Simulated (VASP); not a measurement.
# CsH: vacancies and antisites compared, part 11 of 11

Which native defect is cheapest in CsH, and how does that change with the growth condition? The start is a cell from a database of measured crystal structures.

VASP 6.6.1, plane waves and PAW; the level of theory is named at each step.

So far, formation energy of the neutral defect (eV): step 10 (this defect's formation energies, 53 atoms, defect vacancy, element Cs) 2.87; step 15 (this defect's formation energies, 53 atoms, defect vacancy, element H) 0.756; step 19 (energies of this defect, 54 atoms, defect substitution, element H) 3.38.

The database entry behind the starting cell differs from later determinations by our own check (0.1 to 0.3 % short, probably kX units), so it need not match the best structure at ambient conditions.

## 21. The defect cell, 54 atoms, spin collinear, charge -1

This step: PBEsol, spin-polarised, with small moments to start from; plane waves and PAW (H, Cs_sv) (VASP 6.6.1).

This cell carries charge -1, set by NELECT and balanced by a uniform background.

INCAR reads:

```
SYSTEM = Cs13H14
PREC = Normal
ENCUT = 300
EDIFF = 1E-05
NELM = 120
ISMEAR = 0
SIGMA = 0.05
LREAL = Auto
ALGO = Fast
GGA = PS
NELECT = 263
ISPIN = 2
MAGMOM = 0.6 0 0 0 0 0 0 0.6 0 0 0 0 0 0 0 0 0 0 0 0.6 0 0 0 0 0 0.6 0 0 0 0 0 0 0 0 0 0 0 0 0 0 0 0 0 0 0 0 0 0 0 0 0 0 0 0
LORBIT = 11
LWAVE = True
LCHARG = .FALSE.
NCORE = 8
IBRION = 2
NSW = 50
ISIF = 2
EDIFFG = -0.03
POTIM = 0.4
MAXMIX = 40
ISYM = 0
```

POSCAR reads:

```
Cs13H14
1.0
    0.0000000000      9.3435287496      9.3435287496
    9.3435287496      0.0000000000      9.3435287496
    9.3435287496      9.3435287496      0.0000000000
H Cs
28 26
Direct
    0.0012947000      0.9997662600      0.0013433300
    0.1666666700      0.1666666700      0.1666666700
    0.1666666700      0.1666666700      0.5000000000
    0.1681356400      0.1667016400      0.8332950000
    0.1666666700      0.5000000000      0.1666666700
    0.1666666700      0.5000000000      0.5000000000
    0.1666666700      0.5000000000      0.8333333300
    0.1664713700      0.8362977500      0.1647708400
    0.1666666700      0.8333333300      0.5000000000
    0.1622149700      0.8329228900      0.8349732800
    0.5000000000      0.1666666700      0.1666666700
    0.5000000000      0.1666666700      0.5000000000
    0.5000000000      0.1666666700      0.8333333300
    0.5000000000      0.5000000000      0.1666666700
    0.5000000000      0.5000000000      0.5000000000
    0.5000000000      0.5000000000      0.8333333300
    0.5000000000      0.8333333300      0.1666666700
    0.5000000000      0.8333333300      0.5000000000
    0.5000000000      0.8333333300      0.8333333300
    0.8326501500      0.1642983300      0.1663229600
    0.8333333300      0.1666666700      0.5000000000
    0.8308224300      0.1690045100      0.8356734800
    0.8333333300      0.5000000000      0.1666666700
    0.8333333300      0.5000000000      0.5000000000
    0.8333333300      0.5000000000      0.8333333300
    0.8367644200      0.8351271500      0.1619816300
    0.8333333300      0.8333333300      0.5000000000
    0.8333333300      0.8333333300      0.8333333300
    0.0000000000      0.0000000000      0.3333333300
    0.0000000000      0.0000000000      0.6666666700
    0.0000000000      0.3333333300      0.0000000000
    0.0000000000      0.3333333300      0.3333333300
    0.0000000000      0.3333333300      0.6666666700
    0.0000000000      0.6666666700      0.0000000000
    0.0000000000      0.6666666700      0.3333333300
    0.0000000000      0.6666666700      0.6666666700
    0.3333333300      0.0000000000      0.0000000000
    0.3333333300      0.0000000000      0.3333333300
    0.3333333300      0.0000000000      0.6666666700
    0.3333333300      0.3333333300      0.0000000000
    0.3333333300      0.3333333300      0.3333333300
    0.3333333300      0.3333333300      0.6666666700
    0.3333333300      0.6666666700      0.0000000000
    0.3333333300      0.6666666700      0.3333333300
    0.3333333300      0.6666666700      0.6666666700
    0.6666666700      0.0000000000      0.0000000000
    0.6666666700      0.0000000000      0.3333333300
    0.6666666700      0.0000000000      0.6666666700
    0.6666666700      0.3333333300      0.0000000000
    0.6666666700      0.3333333300      0.3333333300
    0.6666666700      0.3333333300      0.6666666700
    0.6666666700      0.6666666700      0.0000000000
    0.6666666700      0.6666666700      0.3333333300
    0.6666666700      0.6666666700      0.6666666700
```

KPOINTS reads:

```
Automatic mesh
0
Gamma
1 1 1
0 0 0
```

The projector-augmented-wave data sets are H and Cs_sv (PBE family, release 64).

Launch:

```bash
> mpirun -np 8 vasp_gam
```

Output:

```text
[... set-up lines as in an earlier step ...]
 entering main loop
       N       E                     dE             d eps       ncg     rms          rms(c)
DAV:   1     0.218915241223E+04    0.21892E+04   -0.84552E+04   656   0.918E+02
DAV:   2     0.176782165823E+03   -0.20124E+04   -0.19644E+04   912   0.222E+02
DAV:   3    -0.130569575828E+03   -0.30735E+03   -0.30658E+03   720   0.943E+01
DAV:   4    -0.139527981270E+03   -0.89584E+01   -0.89473E+01   728   0.191E+01
DAV:   5    -0.139625628131E+03   -0.97647E-01   -0.97617E-01   720   0.208E+00BRMIX: very serious problems
 the old and the new charge density differ
 old charge density:   262.00000 new  263.00000
    0.180E+01
RMM:   6    -0.124066194239E+03    0.15559E+02   -0.21853E+01   642   0.459E+00    0.816E+00
RMM:   7    -0.121128376324E+03    0.29378E+01   -0.34780E+01   750   0.546E+00    0.409E+00
RMM:   8    -0.121075574623E+03    0.52802E-01   -0.14373E+00   640   0.181E+00    0.197E+00
RMM:   9    -0.121310256456E+03   -0.23468E+00   -0.32207E-01   651   0.105E+00    0.970E-01
[...]
RMM:  15    -0.121312392049E+03   -0.12993E-03   -0.69730E-04   607   0.339E-02    0.281E-02
RMM:  16    -0.121312424903E+03   -0.32854E-04   -0.15670E-04   546   0.172E-02    0.172E-02
RMM:  17    -0.121312422860E+03    0.20425E-05   -0.54952E-05   455   0.104E-02
   1 F= -.12131242E+03 E0= -.12131242E+03  d E =-.121312E+03  mag=     1.0000
[... from here on, the cycles between the ionic steps are left out ...]
   2 F= -.12137759E+03 E0= -.12137759E+03  d E =-.651644E-01  mag=     1.0000
   3 F= -.12153900E+03 E0= -.12153900E+03  d E =-.226573E+00  mag=     1.0000
   4 F= -.12171646E+03 E0= -.12171646E+03  d E =-.404035E+00  mag=     1.0000
   5 F= -.12173284E+03 E0= -.12173284E+03  d E =-.420418E+00  mag=     1.0000
   6 F= -.12175020E+03 E0= -.12175020E+03  d E =-.173580E-01  mag=     1.0000
   7 F= -.12178351E+03 E0= -.12178351E+03  d E =-.506650E-01  mag=     1.0001
   8 F= -.12175494E+03 E0= -.12175494E+03  d E =-.221009E-01  mag=     1.0000
   9 F= -.12178876E+03 E0= -.12178876E+03  d E =-.559155E-01  mag=     1.0000
  10 F= -.12179516E+03 E0= -.12179516E+03  d E =-.640031E-02  mag=     1.0000
  11 F= -.12179795E+03 E0= -.12179795E+03  d E =-.919814E-02  mag=     1.0000
[...]
reached required accuracy - stopping structural energy minimisation
 writing wavefunctions
```

The job ended after 69 s (8 MPI ranks of AMD EPYC 9R45, shared host; peak memory 1.4 GiB).

From OUTCAR (step 21):

```text
  Total       -0.8349265     -0.8405963     -0.8359113     -0.0054192      0.0061182      0.0111930
  in kB       -0.8199664     -0.8255346     -0.8209336     -0.0053221      0.0060086      0.0109925
  external PRESSURE =      -0.8221448 kB  Pullay stress =       0.0000000 kB

 POSITION                                       TOTAL-FORCE (eV/Angst)
 -----------------------------------------------------------------------------------
      9.35954      0.03802      9.35233         0.003738      0.009565      0.001428
      3.11322      3.11160      3.11273         0.003301      0.005209      0.003528
      6.23258      6.23170      3.11042        -0.003363     -0.004024      0.003753
      9.34246      9.34401      3.37107        -0.000805      0.000409      0.009334
      6.23101      3.11263      6.23161        -0.004047      0.003022     -0.004603
      9.34379      6.21806      6.22190         0.000236      0.002988      0.002670
     12.46383      9.34424      6.21647        -0.002366     -0.000886      0.003584
      9.34422      3.36242      9.34830         0.000728      0.007248      0.002528
     12.47001      6.21765      9.34295        -0.002811      0.001639     -0.000541
     15.31958      9.33928      9.34036        -0.008725     -0.001662     -0.003140
      3.11220      6.23071      6.22942         0.004915     -0.003384     -0.003655
      6.21734      9.34358      6.21729         0.002637     -0.000641      0.002472
      9.34344     12.46710      6.22313        -0.000501     -0.003544      0.002856
      6.22353      6.21704      9.34315         0.001547      0.002072     -0.000990
[...]
-----------------------------------------------------------------------------------
    total drift:                                0.004983     -0.005269     -0.002390

  FREE ENERGIE OF THE ION-ELECTRON SYSTEM (eV)
  ---------------------------------------------------
  free  energy   TOTEN  =      -121.7979544992 eV

  energy  without entropy=     -121.7979544992  energy(sigma->0) =     -121.79795450

 magnetization (x)
# of ion       s       p       d       tot
------------------------------------------
    1        0.286   0.000   0.000   0.286
    2       -0.000  -0.000   0.000  -0.000
    3       -0.000  -0.000   0.000  -0.000
    4        0.015   0.000   0.000   0.015
    5       -0.000  -0.000   0.000  -0.000
    6        0.000  -0.000   0.000   0.000
    7        0.000  -0.000   0.000   0.000
    8        0.016   0.000   0.000   0.016
    9        0.000  -0.000   0.000   0.000
   10        0.015   0.000   0.000   0.015
   11       -0.000  -0.000   0.000  -0.000
   12        0.000  -0.000   0.000   0.000
   13        0.000  -0.000   0.000   0.000
[...]
--------------------------------------------------
tot          0.395   0.015  -0.000   0.410

[... 2 parts as in an earlier step ...]

[... 2 further parts left out ...]
[key lines of the parts left out:]
E-fermi :   0.2836
```

The run ended after 11 ionic steps, 0.486 eV below its first step, once the forces on the free atoms met EDIFFG = -0.03.

The 6 first neighbours (H) lie 3.11 Å from the site in the perfect crystal and 3.37 Å on average from the atom on it after the relaxation (+8.1 %).

## 22. This defect's formation energies, 54 atoms, defect substitution, element Cs

This step: point defect, PBEsol; plane waves and PAW (VASP 6.6.1).

This step runs nothing: it gathers the runs above.

E_f is E(defect cell) less E(perfect cell), corrected for the atoms exchanged with their references. For charge q, q times the Fermi level (the perfect cell's valence-band top plus E_F) and an image-charge term are added.

References, in eV an atom: Cs -0.927 (crystal Im-3m) and H -3.238 (H2 molecule). They were run at the supercell's cutoff and functional, without U, and count both elements from their own phases.

By charge state:

| charge | formation energy, Fermi level at the valence-band top (eV) | of which image charge (eV) | shift of the far core potentials (eV) | moment (μB) | largest move from the displaced start (Å) |
| --- | --- | --- | --- | --- | --- |
| -1 | 5.138 | 0.130 | -0.218 | 1.00 | 0.30 |
| 0 | 4.987 | 0.000 | -0.295 | no spin | 0.15 |

The image-charge term is the point-charge Madelung energy over a dielectric constant of 9.51 (electrons and ions), scaled by 1 − (1 − 1/ε)/3. The potential shift aligns the single-particle levels and is not added to the energies; levels within 0.4 eV of an edge, or in cells whose shift exceeds 0.2 eV, are left out, since at this cell size they may be band states; some may be the defect's own. The shift reaches 0.30 eV here; since it is left out, levels between charges can be wrong by as much, and with them the order of the charges.

Levels between neighbouring charges run, above the valence-band top: (0/-1) at 0.15 eV. The gap of the perfect cell on its mesh is 3.34 eV; a level outside it means that one of its two charges is never the lower one for a Fermi level in the gap.

## 23. All defects in both limits

This step: native point defects, PBEsol; plane waves and PAW (VASP 6.6.1).

Derived from the runs above.

Fermi level at the valence-band top; the limits come from the host's formation enthalpy alone, competing phases left out. Formation energies:

| defect | charge | formation energy, Cs-rich (eV) | formation energy, H-rich (eV) | moment (μB) |
| --- | --- | --- | --- | --- |
| Cs vacancy | 0 | 2.872 | 2.432 | -0.9931 |
| Cs vacancy | -1 | 3.036 | 2.596 | no spin |
| H vacancy | 0 | 0.316 | 0.756 | 1 |
| H vacancy | 1 | -1.737 | -1.297 | no spin |
| Cs on the H site | 0 | 2.936 | 3.816 | no spin |
| Cs on the H site | 2 | -2.114 | -1.234 | no spin |
| H on the Cs site | 0 | 5.427 | 4.547 | no spin |
| H on the Cs site | -1 | 5.578 | 4.698 | 1 |

## 24. Summary of results

```json
{
 "gap of the perfect supercell, on its mesh": "3.34 eV",
 "host formation enthalpy": "-0.220 eV/atom",
 "dielectric constant in the correction": "9.51"
}
```

In words: In the Cs-rich limit the lowest line is the Cs on the H site (+2) at the valence-band top, the H vacancy (+1) at mid-gap and the Cs vacancy (-1) at the conduction-band bottom. In the H-rich limit the lowest line is the H vacancy (+1), with the Cs on the H site (+2) under 0.1 eV above it, at the valence-band top, the H vacancy (+1) at mid-gap and the Cs vacancy (-1) at the conduction-band bottom. Semilocal functionals make the gap too small, so levels near the band edges are uncertain. The supercell of 54 atoms is small. Potential shifts are not applied, only the charges listed were run, and a negative energy means that the Fermi level can't reach that place or the limit lies outside the host's range, or that the host's structure gives way. Each defect was run on one site, no other kinds were tried, and all belong to one structure, the phase of space group Fm-3m. The limits are set by the pure elements; where other compounds of the two lie between, the true range is narrower and the order of defects can differ.

## A fault in the set-up: a supercell's Γ point misses the host's band edges

The input and log of the run discussed here aren't shown above.

The perfect supercell and the defects are run at the Γ point alone. That samples only those points of the crystal's zone that fold onto Γ. Both band edges of this host lie at L, which doesn't in a 3×3×3 supercell, so the gap comes out far too wide. VASP doesn't warn of that.

Below, "first run" is the single point of CsH at PBEsol, whose input and log are not printed here. The reruns of the perfect supercell take even meshes, which hold L.

The rerun's KPOINTS:

```
Automatic mesh
0
Gamma
4 4 4
0 0 0
```

Started by `mpirun -np 8 vasp_std`, the last run ends with:

```text
RMM:  14    -0.123752174915E+03    0.60254E-03   -0.15411E-03  3069   0.502E-02    0.317E-02
RMM:  15    -0.123752193574E+03   -0.18659E-04   -0.17844E-04  2975   0.220E-02    0.193E-02
RMM:  16    -0.123752190327E+03    0.32466E-05   -0.40198E-05  2260   0.847E-03
   1 F= -.12375219E+03 E0= -.12375219E+03  d E =-.140589E-16
```

The runs side by side:

| run | k mesh | gap (eV) | level of the valence top (eV) | wall time |
| --- | --- | --- | --- | --- |
| first run | 1×1×1 | 3.34 | -0.17 | 6.6 s on 8 ranks |
| the same again | 1×1×1 | 3.34 | -0.17 | 25 s on 8 ranks |
| test | 2×2×2 | 2.02 | 0.42 | 84 s on 8 ranks |
| rerun | 4×4×4 | 2.02 | 0.42 | 1.8 min on 8 ranks |

The last two rows agree within 0.01 eV, so the tabulated values have converged to about that. The first run was on 8 MPI ranks of AMD EPYC 9R45 (Zen 5), shared host. The later ones used another build of VASP 6.6.1, on AMD EPYC (Zen 3 and Zen 4) in virtual machines on shared hosts, so their times compare only roughly.

The gap goes from 3.34 to 2.02 eV (-39.6 %) and the level of the valence top goes from -0.17 to 0.42 eV. Each defect was also relaxed again on the 4×4×4 mesh, going on with IBRION = 1 where a run used up its 150 steps. The table gives the change in E(defect) - E(perfect) + q × (valence top), which is that of the formation energy at the valence top if the chemical potentials and charge corrections are kept:

| defect | charge | change (eV) | furthest that an atom moved (Å) | wall time |
| --- | --- | --- | --- | --- |
| Cs vacancy | 0 | -0.34 | 0.01 | 16 min on 16 ranks |
| Cs vacancy | -1 | -0.64 | 0.00 | 17 min on 8 ranks |
| H vacancy | 0 | +0.10 | 0.02 | 26 min on 8 ranks |
| H vacancy | +1 | +0.51 | 0.00 | 11 min on 8 ranks |
| Cs on a H site | 0 | -0.02 | 0.18 | 74 min on 8 ranks |
| Cs on a H site | +2 | +0.99 | 0.00 | 7.9 min on 8 ranks |
| H on a Cs site | 0 | -3.69 | 2.61 | 6.5 h on 8 ranks, 2 runs |
| H on a Cs site | -1 | -0.61 | 0.00 | 25 min on 8 ranks |

For H on a Cs site with charge 0 the rerun fell into another structure, with an H₂ molecule (0.76 Å), so that row is mostly a change of structure and not the mesh's direct effect. The band edges, formation energies and charge levels above, and so which defect is lowest at which Fermi level, all rest on the Γ point and don't hold as they stand.

[Lines on the potential files, build, host, timing and source positions are cut from VASP's logs without a mark.]

[Logs are printed without paths, hosts, clocks, repeated set-up lines and the standing remarks that a program may print on its own settings, such as how far it seeks lower states.]

[Hosts, paths, dates, database ids (printed as entryN), source tags and the programs' standing remarks are cut or masked in the printed files.]

[In band tables of VASP the shares of atoms and orbitals are scaled to a sum of 1 inside the atoms' spheres.]

[Runs that stopped without an error message from VASP are left out.]
